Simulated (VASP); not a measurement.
# SiC (P6_3mc) in VASP: dielectric tensor with r2SCAN

Aim: the dielectric tensor of SiC with r2SCAN.

All numbers are computed with VASP 6.6.1; they aren't measurements. Logs are shortened: lines on timing, memory, paths and dates and some standing lists are left out, and cuts for length are marked.

## Step 1: The cell of the first run

The structure is hexagonal, space group P6_3mc (No. 186). The conventional cell has a = 2.952 Å, b = 2.952 Å, c = 4.846 Å, α = 90.00°, β = 90.00°, γ = 120.00°. Within 2.4 Å of Si (site symmetry 3m) lie 4 C at 1.81 to 1.82 Å. C (site symmetry 3m) has 4 Si at 1.81 to 1.82 Å within 2.4 Å.

## Step 2: Dielectric tensor, r2SCAN (strain -4.0%)

INCAR reads:

```
PREC = Accurate ; ENCUT = 520
EDIFF = 1E-8 ; ISMEAR = 0
SIGMA = 0.01 ; LREAL = False
LASPH = True ; NELM = 100
ALGO = Normal ; ISIF = 2
LWAVE = False ; LCHARG = False
METAGGA = R2SCAN ; LMIXTAU = True
LCALCEPS = True
```

KPOINTS reads:

```
regular mesh
0
Gamma
  9 9 4
```

POSCAR reads:

```
SiC
1.0
    2.9523419896      0.0000000000      0.0000000000
   -1.4761709948      2.5568031637      0.0000000000
    0.0000000000      0.0000000000      4.8461837674
Si C
2 2
Direct
    0.3333333333      0.6666666667     -0.0003154795
    0.6666666667      0.3333333333      0.4996845205
    0.3333333333      0.6666666667      0.3753154795
    0.6666666667      0.3333333333      0.8753154795
```

Potentials or basis: VASP PAW PBE potentials, release 64 (Si, C).

The run is started by

```
cat potpaw_PBE.64/Si/POTCAR potpaw_PBE.64/C/POTCAR > POTCAR
mpirun -np 1 vasp_std > vasp.out
```

OUTCAR:

```text
PREC = Accurate
   ENCUT = 520
   EDIFF = 1E-8
   ISMEAR = 0
   LREAL = False
   LASPH = True
   NELM = 100
   ISIF = 2
   METAGGA = R2SCAN

 ion  position               nearest neighbor table
   1  0.333  0.667  1.000-   4 1.81   4 1.81   4 1.81   3 1.82   2 2.96   2 2.96   2 2.96   2 2.96
                             2 2.96   2 2.96
   2  0.667  0.333  0.500-   3 1.81   3 1.81   3 1.81   4 1.82   1 2.96   1 2.96   1 2.96   1 2.96
                             1 2.96   1 2.96
   3  0.333  0.667  0.375-   2 1.81   2 1.81   2 1.81   1 1.82
   4  0.667  0.333  0.875-   1 1.81   1 1.81   1 1.81   2 1.82

  LATTYP: Found a hexagonal cell.
 ALAT       =     2.9523419896
 C/A-ratio  =     1.6414710032

  Lattice vectors:

 A1 = (   2.9523419896,   0.0000000000,   0.0000000000)
 A2 = (  -1.4761709948,   2.5568031637,   0.0000000000)
 A3 = (   0.0000000000,   0.0000000000,   4.8461837674)

Analysis of symmetry for initial positions (statically):
=====================================================================
 Subroutine PRICEL returns:
 Original cell was already a primitive cell.

 Routine SETGRP: Setting up the symmetry group for a
 hexagonal supercell.

 Subroutine GETGRP returns: Found 12 space group operations
 (whereof  6 operations were pure point group operations)
 out of a pool of 24 trial point group operations.

The static configuration has the point symmetry C_3v.
 The point group associated with its full space group is C_6v.

Analysis of symmetry for dynamics (positions and initial velocities):
=====================================================================
 Subroutine PRICEL returns:
 Original cell was already a primitive cell.

 Routine SETGRP: Setting up the symmetry group for a
 hexagonal supercell.

 Subroutine GETGRP returns: Found 12 space group operations
 (whereof  6 operations were pure point group operations)
 out of a pool of 24 trial point group operations.

The dynamic configuration has the point symmetry C_3v.
 The point group associated with its full space group is C_6v.

 Subroutine INISYM returns: Found 12 space group operations
 (whereof  6 operations are pure point group operations),
 and found     1 'primitive' translations

----------------------------------------------------------------------------------------

                                     Primitive cell

  volume of cell :      36.5817

  direct lattice vectors                    reciprocal lattice vectors
     2.952341990  0.000000000  0.000000000     0.338714147  0.195556704  0.000000000
    -1.476170995  2.556803164  0.000000000     0.000000000  0.391113408  0.000000000
     0.000000000  0.000000000  4.846183767     0.000000000  0.000000000  0.206347932

  length of vectors
     2.952341990  2.952341990  4.846183767     0.391113408  0.391113408  0.206347932

  position of ions in fractional coordinates (direct lattice)
     0.333333333  0.666666667  0.999684520
     0.666666667  0.333333333  0.499684520
     0.333333333  0.666666667  0.375315480
     0.666666667  0.333333333  0.875315480

  ion indices of the primitive-cell ions
   primitive index   ion index
                 1           1
                 2           2
                 3           3
                 4           4

----------------------------------------------------------------------------------------

 KPOINTS: regular mesh

Automatic generation of k-mesh.
 Grid dimensions read from file:
 generate k-points for:    9    9    4

 Generating k-lattice:

  Cartesian coordinates                     Fractional coordinates (reciprocal lattice)
     0.037634905  0.021728523  0.000000000     0.111111111  0.000000000  0.000000000
     0.000000000  0.043457045  0.000000000     0.000000000  0.111111111  0.000000000
     0.000000000  0.000000000  0.051586983     0.000000000  0.000000000  0.250000000

  Length of vectors
     0.043457045  0.043457045  0.051586983

[... 55 lines left out ...]
   EDIFFG = 0.1E-06   stopping-criterion for IOM
   NSW    =      0    number of steps for IOM
   IBRION =     -1    ionic relax: 0-MD 1-quasi-New 2-CG
   NFREE  =      0    steps in history (QN), initial steepest desc. (CG)
   ISIF   =      2    stress and relaxation
   ISYM   =      2    0-nonsym 1-usesym 2-fastsym
   POTIM  = 0.5000    time-step for ionic-motion
   TEBEG  =    0.0;   TEEND  =   0.0 temperature during run
   PSTRESS=    0.0 pullay stress
   NELECT =      16.0000    total number of electrons
   NUPDOWN=      -1.0000    fix difference up-down
   EMIN   =  10.00;   EMAX   =-10.00  energy-range for DOS
   EFERMI =   0.00;   METHOD = LEGACY
   ISMEAR =     0;   SIGMA  =   0.01  broadening in eV -4-tet -1-fermi 0-gaus
   EFERMI_NEDOS =   21; number of points for ismear=-14 and -15
   IALGO  =     38    algorithm
   IMIX   =      4    mixing-type and parameters
     AMIX     =   0.40;   BMIX     =  1.00
     AMIX_MAG =   1.60;   BMIX_MAG =  1.00
  volume/ion in A,a.u.               =       9.15        61.72
  Fermi-wavevector in a.u.,A,eV,Ry     =   1.242683  2.348330 21.010933  1.544260
  Thomas-Fermi vector in A             =   2.377026
   LORBIT       =      0    0 simple, 1 ext, 2 COOP (PROOUT), +10 PAW based schemes
   METAGGA = R2SCAN    functional components
   LHFCALC =     F    Hartree Fock is set to
   AEXX    =    0.0000 exact exchange contribution
   IVDW    =     0    specifies the selected vdW correction
   LEPSILON=     F    determine dielectric tensor
   LRPA    =     F    only Hartree local field effects (RPA)
   LRPA       =     F
 non-spin polarized calculation
 Gauss-broadening in eV      SIGMA  =   0.01
  energy-cutoff  :      520.00
  volume of cell :       36.58
 maximum number of plane-waves:      1008
 NGX is ok and might be reduce to    24
   NGX = 11   NGY = 11   NGZ = 19

 Total electronic dipole moment: p[elc]=(    -0.00000     0.00000    -0.11950 ) |e| Angst

 number of electron      16.0000002 magnetization

 Free energy of the ion-electron system (eV)
  ---------------------------------------------------
  ext. energy  EPLUGINS =         0.00000000
  ---------------------------------------------------
  free energy    TOTEN  =       -38.16696984 eV

  energy without entropy =      -38.16696984  energy(sigma->0) =      -38.16696984

 E-fermi :   9.6470     XC(G=0): -12.4868

 val. band max:        9.5905260886   @ k =   0.0000   0.0000   0.0000
 cond. band min:   10000.0000000000   @ k =   0.0000   0.0000   0.0000
 fundamental gap:   9990.4094739114
 Fermi energy:         9.6470195943

 k-point     1 :       0.0000    0.0000    0.0000
  band No.  band energies     occupation
      1      -7.7921      2.00000
      2      -3.6821      2.00000
      3      -0.1398      2.00000
      4       8.1533      2.00000
      5       8.1533      2.00000
      6       9.4671      2.00000
      7       9.5905      2.00000
      8       9.5905      2.00000
      9   10000.0000      0.00000
     10   10000.0000      0.00000
     11   10000.0000      0.00000
     12   10000.0000      0.00000
[... 331 lines left out ...]
 k-point    24 :       0.3333    0.3333    0.2500
  band No.  band energies     occupation
      1      -2.5030      2.00000
      2      -2.5030      2.00000
      3       1.9190      2.00000
      4       1.9190      2.00000
      5       2.2014      2.00000
      6       4.4191      2.00000
      7       6.5127      2.00000
      8       6.5127      2.00000
      9   10000.0000      0.00000
     10   10000.0000      0.00000
     11   10000.0000      0.00000
     12   10000.0000      0.00000

 [... further k-points ...]

------------------------ aborting loop because EDIFF is reached ----------------------------------------

            Ionic dipole moment: p[ion]=(     0.00000     0.00000    14.53855 ) |e| Angst

 Total electronic dipole moment: p[elc]=(    -0.00000    -0.00000    -0.10833 ) |e| Angst

 MACROSCOPIC STATIC DIELECTRIC TENSOR (including local field effects)
 ------------------------------------------------------
           6.193550     0.000000     0.000000
           0.000000     6.193550     0.000000
           0.000000     0.000000     6.527447
 ------------------------------------------------------

 PIEZOELECTRIC TENSOR (including local field effects) (e Angst)
          XX          YY          ZZ          XY          YZ          ZX
  --------------------------------------------------------------------------------
  x    -0.00000     0.00000     0.00000    -0.00000     0.00000     1.48111
  y     0.00000     0.00000     0.00000     0.00000     1.48111    -0.00000
  z     1.09340     1.09340    -1.80192     0.00000     0.00000     0.00000

 PIEZOELECTRIC TENSOR (including local field effects) (C/m^2)
          XX          YY          ZZ          XY          YZ          ZX
  --------------------------------------------------------------------------------
  x    -0.00000     0.00000     0.00000    -0.00000     0.00000     0.64868
  y     0.00000     0.00000     0.00000     0.00000     0.64868    -0.00000
  z     0.47888     0.47888    -0.78919     0.00000     0.00000     0.00000

 BORN EFFECTIVE CHARGES (including local field effects) (in |e|, cummulative output)
 ---------------------------------------------------------------------------------
 ion    1
    1     2.74520     0.00000     0.00000
    2     0.00000     2.74520    -0.00000
    3     0.00000     0.00000     2.95366
 ion    2
    1     2.74520     0.00000     0.00000
    2     0.00000     2.74520     0.00000
    3     0.00000     0.00000     2.95366
 ion    3
    1    -2.74520     0.00000     0.00000
    2     0.00000    -2.74520     0.00000
    3     0.00000    -0.00000    -2.95366
 ion    4
    1    -2.74520     0.00000     0.00000
    2     0.00000    -2.74520     0.00000
    3     0.00000     0.00000    -2.95366

  FORCE on cell =-STRESS in cart. coord.  units (eV):
  Direction    XX          YY          ZZ          XY          YZ          ZX
  --------------------------------------------------------------------------------------
  -------------------------------------------------------------------------------------
  Total        8.0492682      8.0492682      7.8500683      0.0000000      0.0000000      0.0000000
  in kB      352.5357347    352.5357347    343.8113293      0.0000000      0.0000000      0.0000000
  external PRESSURE =     349.6275995 kB  Pullay stress =       0.0000000 kB

 VOLUME and BASIS-vectors are now :
 -----------------------------------------------------------------------------
  energy-cutoff  :      520.00
  volume of cell :       36.58
      direct lattice vectors                 reciprocal lattice vectors
     2.952341990  0.000000000  0.000000000     0.338714147  0.195556704  0.000000000
    -1.476170995  2.556803164  0.000000000     0.000000000  0.391113408  0.000000000
     0.000000000  0.000000000  4.846183767     0.000000000  0.000000000  0.206347932

 POSITION                                       TOTAL-FORCE (eV/Angst)
 -----------------------------------------------------------------------------------
     -0.00000      1.70454      4.84465         0.000000     -0.000000     -0.002284
      1.47617      0.85227      2.42156        -0.000000      0.000000     -0.002284
     -0.00000      1.70454      1.81885         0.000000      0.000000      0.002284
      1.47617      0.85227      4.24194        -0.000000      0.000000      0.002284
 -----------------------------------------------------------------------------------
    total drift:                               -0.000000     -0.000000      0.000627

  FREE ENERGIE OF THE ION-ELECTRON SYSTEM (eV)
  ---------------------------------------------------
  free  energy   TOTEN  =       -38.1669698371 eV

  energy  without entropy=      -38.1669698371  energy(sigma->0) =      -38.16696984
```

It took 45 min on 1 thread of Intel Xeon 8259CL, shared host; peak memory 0.4 GiB.

What came out:

```yaml
Band_gap_on_the_k_mesh: 2.46 eV (least direct gap 4.82 eV)
Electronic_dielectric_tensor_diagonal: 6.19, 6.19, 6.53
Born_charges_mean_of_the_diagonal: Si +2.81; C -2.81 e
```

Electronic dielectric tensor:
```
6.19 0.00 0.00
0.00 6.19 0.00
0.00 0.00 6.53
```

Born effective charge tensors (e):
atom 1, Si
```
2.75 0.00 0.00
0.00 2.75 0.00
0.00 0.00 2.95
```
atom 2, Si
```
2.75 0.00 0.00
0.00 2.75 0.00
0.00 0.00 2.95
```
atom 3, C
```
-2.75  0.00  0.00
 0.00 -2.75  0.00
 0.00  0.00 -2.95
```
atom 4, C
```
-2.75  0.00  0.00
 0.00 -2.75  0.00
 0.00  0.00 -2.95
```

Dipole moments of the cell (e·Å, modulo the quantum; the electronic one includes what the last applied field induces): ionic 0.000, 0.000, 14.539; electronic 0.000, 0.000, -0.108

Caveat: the cell differs from its parent crystal (strain -4.0%); the PAW data sets were made with another functional, which shifts forces and pressure a little. A k mesh can miss the band edges.

Where the log of VASP gives a gap of about 10000 eV, its empty bands hold a placeholder energy. The results here don't use that gap.

A closer look at the VASP input:

There is a warning in the output of the VASP run above:

```
One or more components of EFIELD_PEAD are too large for comfort. In
all probability, you are too near to the onset of Zener tunneling.
Possible SOLUTIONS:
) Choose a smaller electric field.
) Use a less dense grid of k-points.
```

The finite field is too strong for this gap and k mesh. Near the onset of Zener tunnelling the polarised state is no longer stable, and the response needn't be linear. A weaker field also needs a tight EDIFF, as the signal shrinks with it.

The run was repeated with this line in the INCAR, and nothing else changed:

```
EFIELD_PEAD = 0.002 0.002 0.002
```

The warning no longer appears.

|  | first run | second run |
| --- | --- | --- |
| electronic dielectric constant, mean of the diagonal | 6.30 | 6.48 |
| largest Born charge in size, mean of the diagonal (e) | 2.81 | 2.89 |

With the change the largest Born charge rises by 0.08 e and the dielectric constant rises by 0.18 (2.9 %). The weaker field's signal is nearer the noise of the electronic convergence, so the difference is a guide to the uncertainty rather than a correction.

Both runs used VASP 6.6.1, the later one in a build with local bug fixes that don't change this comparison. The second took 11 min on one core of an Intel Xeon 6975P-C, on a shared host.
